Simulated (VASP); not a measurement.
The system is Si4O.

```
Si O
1.0
     2.82140    0.00000    0.00000
    -1.41070    2.44341    0.00000
     0.00000    0.00000    9.07217
Si O
4 1
Direct
  0.33333 0.66667 0.86586
  0.33333 0.66667 0.37680
  0.66667 0.33333 0.13414
  0.66667 0.33333 0.62320
  0.00000 0.00000 0.00000
```

The cell was built from a structure type or drawn by symmetry, and may not be a known phase.

| Item | Value |
| --- | --- |
| Program | VASP 6.6.1 |
| Task | relaxation of cell and atoms |
| Functional | PBE |
| Potentials or basis | VASP PAW PBE potentials, release 64 (Si, O) |
| Cutoff | 600 eV |
| k mesh | 6 × 6 × 2 |
| Occupations | gaussian, width 0.1 eV |
| Spin | no spin polarisation |

At the start: pressure 18.5 GPa; volume 12.51 Å³/atom.

Q: Where does the relaxation end?

A: Over 24 steps the energy falls by 348.5 meV/atom and the volume is 13.15 Å³/atom (+5.1 %); space group P-3m1 (No. 164, to 0.1 Å) before and after.

Step by step:
```tsv
step	energy change (eV)	largest force (eV/Å)	pressure (GPa)	volume (Å³)
1	0.0000	5.2705	18.48	62.54
2	-1.0767	0.7382	-11.21	76.50
3	-1.3564	0.6078	-5.29	71.66
4	-1.3582	0.7045	-4.75	71.32
5	-1.5211	0.6673	-2.82	68.15
6	-1.5979	0.5912	0.20	64.66
7	-1.6358	0.2588	1.29	64.22
8	-1.6386	0.1553	1.77	64.07
9	-1.6471	0.1174	-0.57	65.50
10	-1.6477	0.0544	-0.09	65.18
11	-1.6496	0.0904	0.04	65.18
12	-1.6602	0.2209	0.21	65.18
13	-1.7077	0.3866	0.12	65.14
14	-1.7253	0.2826	0.24	65.00
15	-1.7339	0.3127	0.11	65.06
16	-1.7344	0.2993	0.14	65.06
17	-1.7355	0.2573	0.21	65.07
18	-1.7356	0.2373	0.26	65.08
19	-1.7366	0.2172	0.29	65.09
20	-1.7391	0.1569	0.38	65.14
21	-1.7417	0.0346	0.59	65.22
22	-1.7418	0.0324	0.66	65.25
23	-1.7422	0.0245	0.48	65.37
24	-1.7427	0.0135	-0.06	65.74
```

Final structure:
```cif
data_structure
_symmetry_space_group_name_H-M 'P 1'
_symmetry_Int_Tables_number 1
_cell_length_a 2.7770
_cell_length_b 2.7770
_cell_length_c 9.8430
_cell_angle_alpha 90.000
_cell_angle_beta 90.000
_cell_angle_gamma 120.000
_cell_volume 65.74
loop_
_atom_site_label
_atom_site_type_symbol
_atom_site_fract_x
_atom_site_fract_y
_atom_site_fract_z
_atom_site_occupancy
Si1 Si 0.33333 0.66667 0.84269 1
Si2 Si 0.33333 0.66667 0.39946 1
Si3 Si 0.66667 0.33333 0.15731 1
Si4 Si 0.66667 0.33333 0.60054 1
O1 O 0.00000 0.00000 0.00000 1
```

Caveat: the k points lie up to 0.44 Å⁻¹ apart in the final cell; the highest band isn't always empty, so the run may have too few bands.

The PBE cell relaxation behind this (5 atoms in its input) took 5.7 min of wall time on one MPI rank of Intel Xeon Platinum 8488C (Sapphire Rapids). Command: `mpirun -np 1 vasp_std > vasp.out`. The host was shared with other jobs.

Follow-up:

There is a warning in the output of the VASP run above:

```
Your highest band is occupied at some k-points! Unless you are
performing a calculation for an insulator or semiconductor, without
unoccupied bands, you have included TOO FEW BANDS!! Please increase
the parameter NBANDS in file INCAR to ensure that the highest band
is unoccupied at all k-points. It is always recommended to include
a few unoccupied bands to accelerate the convergence of
molecular-dynamics runs (even for insulators or semiconductors),
since the presence of unoccupied bands improves wavefunction
prediction and helps to suppress 'band-crossings'.
```

With 15 bands the highest one wasn't always empty. A run without an empty band can't tell whether further states should be occupied, and if they should, its results are off.

So the calculation was run again with this line in the INCAR, and nothing else changed:

```
NBANDS = 21
```

The warning no longer appears.

|  | first run | second run |
| --- | --- | --- |
| relaxed volume per atom (Å³) | 13.15 | 13.14 |
| relaxed length of the first cell vector (Å) | 2.777 | 2.777 |
| relaxed length of the third cell vector (Å) | 9.843 | 9.842 |

Here the values hardly move, which could only be known by checking. The table's cell vectors are those of the input file, which needn't be the axes named or drawn above.

Both runs used VASP 6.6.1, the later one in a build with local bug fixes. The second took 154 s on one core of an Intel Xeon 6975P-C, on a shared host.
